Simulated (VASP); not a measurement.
Crystal: Be3Te2Se.

```
Be Te Se
1.0
     3.31274    0.00000    0.00000
     0.00000    3.31274    0.00000
     0.00000    0.00000   10.15364
Be Te Se
3 2 1
Cartesian
  1.6564 1.6564 1.8452
  1.6564 1.6564 5.0768
  1.6564 1.6564 8.3084
  0.0000 0.0000 3.4449
  0.0000 0.0000 6.7087
  0.0000 0.0000 0.0000
```

The cell was built by a generator and needn't be a form met in nature.

```yaml
Program: VASP 6.6.1
Task: relaxation of cell and atoms
Functional: PBE
Potentials_or_basis: VASP PAW PBE potentials, release 64 (Be, Te, Se)
Cutoff: 520 eV
k_mesh: 4 × 4 × 2
Occupations: gaussian, width 0.15 eV
Spin: no spin polarisation
```

At the start: pressure -3.1 GPa; volume 18.57 Å³/atom.

**Question.** How do energy, volume and symmetry change on relaxing?

**Answer.** Over 19 steps the energy falls by 209.6 meV/atom and the volume is 18.13 Å³/atom (-2.4 %); space group P4/mmm (No. 123, to 0.05 Å).

The path:
```csv
step,energy change (eV),largest force (eV/Å),pressure (GPa),volume (Å³)
1,0.0000,0.5983,-3.10,111.43
2,-0.1229,0.7318,-0.07,105.73
3,-0.1364,0.7901,1.49,103.42
4,-0.2349,0.7981,1.37,103.22
5,-0.4736,0.7084,1.69,102.61
6,-0.8017,0.9313,2.77,101.38
7,8.3382,26.7927,26.62,98.86
8,-0.8245,0.9386,3.01,101.34
9,-0.8556,1.1887,3.98,100.96
10,-0.8601,1.0812,3.65,101.10
11,-0.9543,1.0923,2.22,103.44
12,-0.9728,1.0773,1.80,104.91
13,-1.0529,0.9530,0.68,106.53
14,-1.1500,0.5856,-2.14,111.44
15,-1.2182,0.3735,-1.27,110.22
16,-1.2538,0.0800,0.49,108.21
17,-1.2556,0.0269,0.19,108.60
18,-1.2557,0.0135,0.14,108.55
19,-1.2576,0.0611,-0.09,108.80
```

Final structure:
```cif
data_structure
_symmetry_space_group_name_H-M 'P 1'
_symmetry_Int_Tables_number 1
_cell_length_a 3.1838
_cell_length_b 3.1838
_cell_length_c 10.7337
_cell_angle_alpha 90.000
_cell_angle_beta 90.000
_cell_angle_gamma 90.000
_cell_volume 108.80
loop_
_atom_site_label
_atom_site_type_symbol
_atom_site_fract_x
_atom_site_fract_y
_atom_site_fract_z
_atom_site_occupancy
Be1 Be 0.50000 0.50000 0.09973 1
Be2 Be 0.50000 0.50000 0.50000 1
Be3 Be 0.50000 0.50000 0.90027 1
Te1 Te 0.00000 0.00000 0.32642 1
Te2 Te 0.00000 0.00000 0.67358 1
Se1 Se 0.00000 0.00000 0.00000 1
```

Caveat: the k mesh is coarse (spacing up to 0.47 Å⁻¹), so the values aren't converged.

Time and hardware: the PBE cell relaxation behind this (6 atoms in its input) needed 58 s of wall time on 2 MPI ranks of Intel Xeon Platinum 8559C (Emerald Rapids). Launch command: `mpirun -np 2 vasp_std > vasp.out`. The host was shared, so the time is rough.

Refining the calculation:

There is a warning in the output of the VASP run above:

```
Your highest band is occupied at some k-points! Unless you are
performing a calculation for an insulator or semiconductor, without
unoccupied bands, you have included TOO FEW BANDS!! Please increase
the parameter NBANDS in file INCAR to ensure that the highest band
is unoccupied at all k-points. It is always recommended to include
a few unoccupied bands to accelerate the convergence of
molecular-dynamics runs (even for insulators or semiconductors),
since the presence of unoccupied bands improves wavefunction
prediction and helps to suppress 'band-crossings'.
```

With 16 bands the highest one wasn't always empty. A run without an empty band can't tell whether further states should be occupied, and if they should, its results are off.

So the calculation was run again with this line in the INCAR, and nothing else changed:

```
NBANDS = 23
```

The warning no longer appears.

|  | first run | second run |
| --- | --- | --- |
| relaxed volume per atom (Å³) | 18.13 | 18.18 |
| relaxed length of the first cell vector (Å) | 3.184 | 3.186 |
| relaxed length of the third cell vector (Å) | 10.734 | 10.748 |

Here the values hardly move, which could only be known by checking.

Both runs used VASP 6.6.1, the later one in a build with local bug fixes. The second took 99 s on one core of an Intel Xeon 6975P-C, on a shared host.
